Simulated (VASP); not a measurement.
# LiMg in VASP: a series of runs

The runs below take LiMg through single point, with LDA.

All numbers are computed with VASP 6.6.1; they aren't measurements. Logs are shortened: lines on timing, memory, paths and dates and some standing lists are left out, and cuts for length are marked.

### Step 1. The cell of the first run

The cell holds a slab with vacuum, 4 atoms: a = 4.830 Å, b = 3.415 Å, c = 8.415 Å, α = 90.00°, β = 90.00°, γ = 90.00°.

### Step 2. Single point, LDA

Input file INCAR:

```
  PREC = Accurate
  ENCUT = 520
  EDIFF = 1E-6
  ISMEAR = -1
  SIGMA = 0.1
  LREAL = F
  LASPH = T
  NELM = 60
  ALGO = Normal
  ISIF = 2
  LWAVE = F
  LCHARG = F
  LDIPOL = T
  IDIPOL = 3
  DIPOL = 0.5 0.5 0.500
  GGA = CA
  NBANDS = 13
```

Input file KPOINTS:

```
regular mesh
0
Gamma
  4 5 1
```

Input file POSCAR:

```
LiMg
1.0
    4.8300003491      0.0000000000      0.0000000000
    0.0000000000      3.4153260000      0.0000000000
    0.0000000000      0.0000000000      8.4150001746
Li Mg
2 2
Direct
    0.0000000000      0.0000000000      0.3565062315
    0.5000000000      0.0000000000      0.6434937685
    0.5000000000      0.5000000000      0.3565062315
    0.0000000000      0.5000000000      0.6434937685
```

Potentials or basis: VASP PAW LDA potentials, release 64 (Li_sv, Mg).

The run is started by

```sh
$ cat potpaw_LDA.64/Li_sv/POTCAR potpaw_LDA.64/Mg/POTCAR > POTCAR
$ mpirun -np 1 vasp_std > vasp.out
```

OUTCAR:

```text
PREC = Accurate
   ENCUT = 520
   EDIFF = 1E-6
   ISMEAR = -1
   LREAL = F
   LASPH = T
   NELM = 60
   ISIF = 2
   GGA = CA

 ion  position               nearest neighbor table
   1  0.000  0.000  0.357-   4 2.96   4 2.96   3 2.96   3 2.96   3 2.96   3 2.96
   2  0.500  0.000  0.643-   3 2.96   3 2.96   4 2.96   4 2.96   4 2.96   4 2.96
   3  0.500  0.500  0.357-   2 2.96   2 2.96   1 2.96   1 2.96   1 2.96   1 2.96   4 3.42   4 3.42

   4  0.000  0.500  0.643-   1 2.96   1 2.96   2 2.96   2 2.96   2 2.96   2 2.96   3 3.42   3 3.42

  LATTYP: Found a simple orthorhombic cell.
 ALAT       =     3.4153260000
 B/A-ratio  =     1.4142135624
 C/A-ratio  =     2.4638936882

  Lattice vectors:

 A1 = (   0.0000000000,  -3.4153260000,   0.0000000000)
 A2 = (   4.8300003491,   0.0000000000,   0.0000000000)
 A3 = (   0.0000000000,   0.0000000000,   8.4150001746)

Analysis of symmetry for initial positions (statically):
=====================================================================
 Subroutine PRICEL returns:
 Original cell was already a primitive cell.

 Routine SETGRP: Setting up the symmetry group for a
 simple orthorhombic supercell.

 Subroutine GETGRP returns: Found  8 space group operations
 (whereof  4 operations were pure point group operations)
 out of a pool of  8 trial point group operations.

The static configuration has the point symmetry C_2v.
 The point group associated with its full space group is D_2h.

Analysis of symmetry for dynamics (positions and initial velocities):
=====================================================================
 Subroutine PRICEL returns:
 Original cell was already a primitive cell.

 Routine SETGRP: Setting up the symmetry group for a
 simple orthorhombic supercell.

 Subroutine GETGRP returns: Found  8 space group operations
 (whereof  4 operations were pure point group operations)
 out of a pool of  8 trial point group operations.

The dynamic configuration has the point symmetry C_2v.
 The point group associated with its full space group is D_2h.

 Subroutine INISYM returns: Found  8 space group operations
 (whereof  4 operations are pure point group operations),
 and found     1 'primitive' translations

----------------------------------------------------------------------------------------

                                     Primitive cell

  volume of cell :     138.8141

[... 95 lines left out ...]
     AMIX     =   0.40;   BMIX     =  1.00
     AMIX_MAG =   1.60;   BMIX_MAG =  1.00
  volume/ion in A,a.u.               =      34.70       234.19
  Fermi-wavevector in a.u.,A,eV,Ry     =   0.681183  1.287249  6.313240  0.464010
  Thomas-Fermi vector in A             =   1.759891
   LORBIT       =      0    0 simple, 1 ext, 2 COOP (PROOUT), +10 PAW based schemes
   GGA     = CA    functional components
   LHFCALC =     F    Hartree Fock is set to
   AEXX    =    0.0000 exact exchange contribution
   IVDW    =     0    specifies the selected vdW correction
   LEPSILON=     F    determine dielectric tensor
   LRPA    =     F    only Hartree local field effects (RPA)
 non-spin polarized calculation
  energy-cutoff  :      520.00
  volume of cell :      138.81
 maximum number of plane-waves:      3782
 NGX is ok and might be reduce to    36
   NGX = 17   NGY = 13   NGZ = 31

 number of electron      10.0000000 magnetization

 dipolmoment           0.000000      0.000000     -0.000000 electrons x Angstroem

 number of electron       9.9999997 magnetization

 dipolmoment           0.000000      0.000000      0.000000 electrons x Angstroem

 Free energy of the ion-electron system (eV)
  ---------------------------------------------------
  ext. energy  EPLUGINS =         0.00000000
  ---------------------------------------------------
  free energy    TOTEN  =        -6.42443778 eV

  energy without entropy =       -6.33555817  energy(sigma->0) =       -6.37999798

 E-fermi :  -0.3904     XC(G=0):  -6.1700

 val. band max:       -0.4046564277   @ k =   0.2500   0.0000   0.0000
 cond. band min:      -0.2812544991   @ k =   0.0000   0.2000   0.0000
 fundamental gap:      0.1234019287
 Fermi energy:        -0.3904479710

 k-point     1 :       0.0000    0.0000    0.0000
  band No.  band energies     occupation
      1     -46.0029      2.00000
      2     -46.0009      2.00000
      3      -5.1702      2.00000
      4      -2.6744      2.00000
      5      -0.7796      1.95997
      6      -0.1888      0.23504
      7       1.8322      0.00000
      8       2.2361      0.00000
      9       4.0361      0.00000
     10       4.6576      0.00000
     11       4.6987      0.00000
     12       5.2685      0.00000
     13       5.4368      0.00000
[... 114 lines left out ...]
  band No.  band energies     occupation
      1     -46.0001      2.00000
      2     -46.0001      2.00000
      3      -2.0347      2.00000
      4      -2.0347      2.00000
      5      -0.1594      0.18054
      6      -0.1594      0.18054
      7       1.3989      0.00000
      8       1.3989      0.00000
      9       2.8143      0.00000
     10       2.8143      0.00000
     11       3.5857      0.00000
     12       3.5857      0.00000
     13       5.2735      0.00000

------------------------ aborting loop because EDIFF is reached ----------------------------------------

 vacuum level on the upper side and lower side of the slab       (xc-potential included)        -2.630        -2.630

  FORCE on cell =-STRESS in cart. coord.  units (eV):
  Direction    XX          YY          ZZ          XY          YZ          ZX
  --------------------------------------------------------------------------------------
  -------------------------------------------------------------------------------------
  Total       -0.9907502     -0.9749146      0.5131565      0.0000000      0.0000000      0.0000000
  in kB      -11.4351350    -11.2523625      5.9227988      0.0000000      0.0000000      0.0000000
  external PRESSURE =      -5.5882329 kB  Pullay stress =       0.0000000 kB

 VOLUME and BASIS-vectors are now :
 -----------------------------------------------------------------------------
  energy-cutoff  :      520.00
  volume of cell :      138.81
      direct lattice vectors                 reciprocal lattice vectors
     4.830000349  0.000000000  0.000000000     0.207039323  0.000000000  0.000000000
     0.000000000  3.415326000  0.000000000     0.000000000  0.292797818  0.000000000
     0.000000000  0.000000000  8.415000175     0.000000000  0.000000000  0.118835410

 POSITION                                       TOTAL-FORCE (eV/Angst)
 -----------------------------------------------------------------------------------
      0.00000      0.00000      3.00000         0.000000      0.000000     -0.011729
      2.41500      0.00000      5.41500         0.000000      0.000000      0.011729
      2.41500      1.70766      3.00000         0.000000      0.000000      0.149324
      0.00000      1.70766      5.41500         0.000000      0.000000     -0.149324
 -----------------------------------------------------------------------------------
    total drift:                                0.000000      0.000000      0.000000

  FREE ENERGIE OF THE ION-ELECTRON SYSTEM (eV)
  ---------------------------------------------------
  free  energy   TOTEN  =        -6.4244377795 eV

  energy  without entropy=       -6.3355581742  energy(sigma->0) =       -6.37999798

 vacuum level on the upper side and lower side of the slab         0.750         0.750
```

OSZICAR:

```text
N       E                     dE             d eps       ncg     rms          rms(c)
DAV:   1     0.264306594977E+02    0.26431E+02   -0.39697E+03   234   0.605E+02
DAV:   2     0.835252927454E+00   -0.25595E+02   -0.24524E+02   274   0.131E+02
DAV:   3    -0.681075356414E+01   -0.76460E+01   -0.75160E+01   458   0.306E+01
DAV:   4    -0.708107093534E+01   -0.27032E+00   -0.26977E+00   289   0.112E+01
DAV:   5    -0.709679561476E+01   -0.15725E-01   -0.15719E-01   371   0.214E+00    0.194E+00
DAV:   6    -0.656924458282E+01    0.52755E+00   -0.74484E-01   289   0.193E+00    0.955E-01
DAV:   7    -0.642753901542E+01    0.14171E+00   -0.37643E-01   297   0.150E+00    0.324E-01
DAV:   8    -0.642423413396E+01    0.33049E-02   -0.17955E-02   284   0.484E-01    0.979E-02
DAV:   9    -0.642386706867E+01    0.36707E-03   -0.19121E-03   303   0.140E-01    0.584E-02
DAV:  10    -0.642441341985E+01   -0.54635E-03   -0.10024E-03   289   0.906E-02    0.142E-02
DAV:  11    -0.642442983151E+01   -0.16412E-04   -0.62751E-05   279   0.291E-02    0.749E-03
DAV:  12    -0.642443774102E+01   -0.79095E-05   -0.86493E-06   259   0.101E-02    0.979E-04
DAV:  13    -0.642443777955E+01   -0.38523E-07   -0.35811E-07   274   0.283E-03
   1 F= -.64244378E+01 E0= -.63799980E+01  d E =-.888796E-01
```

stdout:

```text
POSCAR found type information on POSCAR LiMg
 POSCAR found :  2 types and       4 ions
 scaLAPACK will be used
 LDA part: xc-table for (Slater(with rela. corr.)+CA(PZ))
 , standard interpolation
[... 31 lines left out ...]
|                                                                             |
|     of the dipole correction is larger 1E-1, which could mean that your     |
|     workfunction is not accurate as there is no field free region in        |
|     your cell. Please consider either increasing the size of your cell      |
|     along the dipole correction (vacuum dimension) or perhaps               |
|     increasing the precision of your calculation.                           |
|                                                                             |
 -----------------------------------------------------------------------------
```

Wall time 8.6 s (1 thread of Intel Xeon 6975P-C, shared host); peak memory 0.19 GiB.

What came out:

```yaml
Free_energy: -6.4244 eV
Largest_force: 0.149 eV/Å
Band_gap_on_the_k_mesh: zero (band 5 reaches -0.16 eV, above the bottom of band 6 at -0.87 eV)
```

Forces in eV/Å, atoms in the order of the input:
```
Li   0.000  0.000 -0.012
Li   0.000  0.000  0.012
Mg   0.000  0.000  0.149
Mg   0.000  0.000 -0.149
```

Caveat: the k points lie up to 0.37 Å⁻¹ apart; the cutoff is under 1.25 times the usual one of these potentials, so pressure, stress and relaxed cells hold a basis-set (Pulay) error.

(Part 1 of 3 ends here.)

The «fundamental gap» in VASP's log is the distance between the sampled levels on either side of the Fermi energy, which even a metal has on a finite mesh.

A closer look at the VASP input:

There is a warning in the output of one of the VASP runs behind these results (LiMg, LDA, 4×5×1 mesh):

```
The minimum charge density times volume of the cell along the axis
of the dipole correction is larger 1E-1, which could mean that your
workfunction is not accurate as there is no field free region in
your cell. Please consider either increasing the size of your cell
along the dipole correction (vacuum dimension) or perhaps
increasing the precision of your calculation.
```

The vacuum is too thin. The density hasn't died away where the dipole correction puts its step in the potential, so the correction isn't reliable.

The run was repeated with 8 Å more vacuum around the slab, and nothing else changed.

The warning no longer appears.

|  | first run | second run |
| --- | --- | --- |
| energy per atom, σ → 0 (eV) | -1.5950 | -1.6267 |
| largest force on an atom (eV/Å) | 0.149 | 0.206 |

With the change the energy per atom falls by 0.0317 eV and the largest force rises by 0.057 eV/Å. As far as this setting goes, the second run's values are the better ones. The other settings are as before, and weren't tested. The second run is a new one, and none of those above.

Both runs used VASP 6.6.1, the later one in a build with local bug fixes that don't change this comparison. The second took 14 s on one core of an Intel Xeon 6975P-C, on a shared host.
